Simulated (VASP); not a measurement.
Write the native input for VASP 6.6.1 that does the following.

```
Task                   : work function
Functional             : PBE
Potentials or basis    : VASP PAW PBE potentials, release 64 (Sb)
Cutoff                 : 520 eV
k mesh                 : 9 × 9 × 1
Occupations            : gaussian, width 0.05 eV
Spin                   : no spin polarisation
Dipole correction      : yes
Further INCAR settings : ALGO = Normal; EDIFF = 1e-06
```

The structure of Sb lies in POSCAR:

```
Sb
1.0
    3.3690001795      0.0000000000      0.0000000000
   -1.6845000897      2.9176397408      0.0000000000
    0.0000000000      0.0000000000     30.9900000000
Sb
7
Direct
    0.6666666667      0.3333333334      0.2420135528
    0.3333333333      0.6666666666      0.3280090352
    0.6666666667      0.3333333334      0.4140045176
    0.3333333333      0.6666666666      0.5000000000
    0.6666666667      0.3333333334      0.5859954824
    0.3333333333      0.6666666666      0.6719909648
    0.6666666667      0.3333333334      0.7579864472
```

The slab is cut from a database's or a generator's crystal, which needn't be the stable form of the element.

The cell isn't the ideal one: the (0 0 1) slab of Sb, cut from the database cell, not relaxed.

The input as run:

INCAR

```
PREC = Accurate
ENCUT = 520
EDIFF = 1E-6
ISMEAR = 0
SIGMA = 0.05
LREAL = False
LASPH = True
NELM = 60
ALGO = Normal
ISIF = 2
LWAVE = False
LCHARG = True
LDIPOL = True
IDIPOL = 3
DIPOL = 0.5 0.5 0.500
GGA = PE
LELF = True
LVHAR = True
LVACPOTAV = True
```

KPOINTS

```
Automatic mesh
0
Gamma
  9 9 1
```

Potentials or basis: VASP PAW PBE potentials, release 64 (Sb).

The run is started by

```console
$ cat potpaw_PBE.64/Sb/POTCAR > POTCAR
$ mpirun -np 1 vasp_std > vasp.out
```

It gave:

```json
{"Largest force": "0.508 eV/Å", "Work function of the upper face": "3.98 eV", "Work function of the lower face": "3.98 eV"}
```

Wall time 4.1 min on 1 thread of Intel(R) Xeon(R) Platinum 8259CL CPU @ 2.50GHz (Skylake/Cascade Lake) (shared host), peak memory 0.45 GiB.

Refining the calculation:

The output of the VASP run above holds a warning:

```
Your highest band is occupied at some k-points! Unless you are
performing a calculation for an insulator or semiconductor, without
unoccupied bands, you have included TOO FEW BANDS!! Please increase
the parameter NBANDS in file INCAR to ensure that the highest band
is unoccupied at all k-points. It is always recommended to include
a few unoccupied bands to accelerate the convergence of
molecular-dynamics runs (even for insulators or semiconductors),
since the presence of unoccupied bands improves wavefunction
prediction and helps to suppress 'band-crossings'.
```

With 21 bands the highest one wasn't always empty. A run without an empty band can't tell whether further states should be occupied, and if they should, its results are off.

So the calculation was run again with this line in the INCAR, all else as before:

```
NBANDS = 30
```

The warning no longer appears.

|  | first run | second run |
| --- | --- | --- |
| energy per atom, σ → 0 (eV) | -3.7979 | -3.8166 |
| largest force on an atom (eV/Å) | 0.508 | 0.376 |

With the change the energy per atom falls by 0.0187 eV and the largest force falls by 0.132 eV/Å. As far as this setting goes, the second run's values are the better ones. The other settings and the input cell are as before, and weren't tested.

Both runs used VASP 6.6.1, the later one in a build with local bug fixes that don't change this comparison. The second took 180 s on one core of an Intel Xeon 6975P-C, on a shared host.
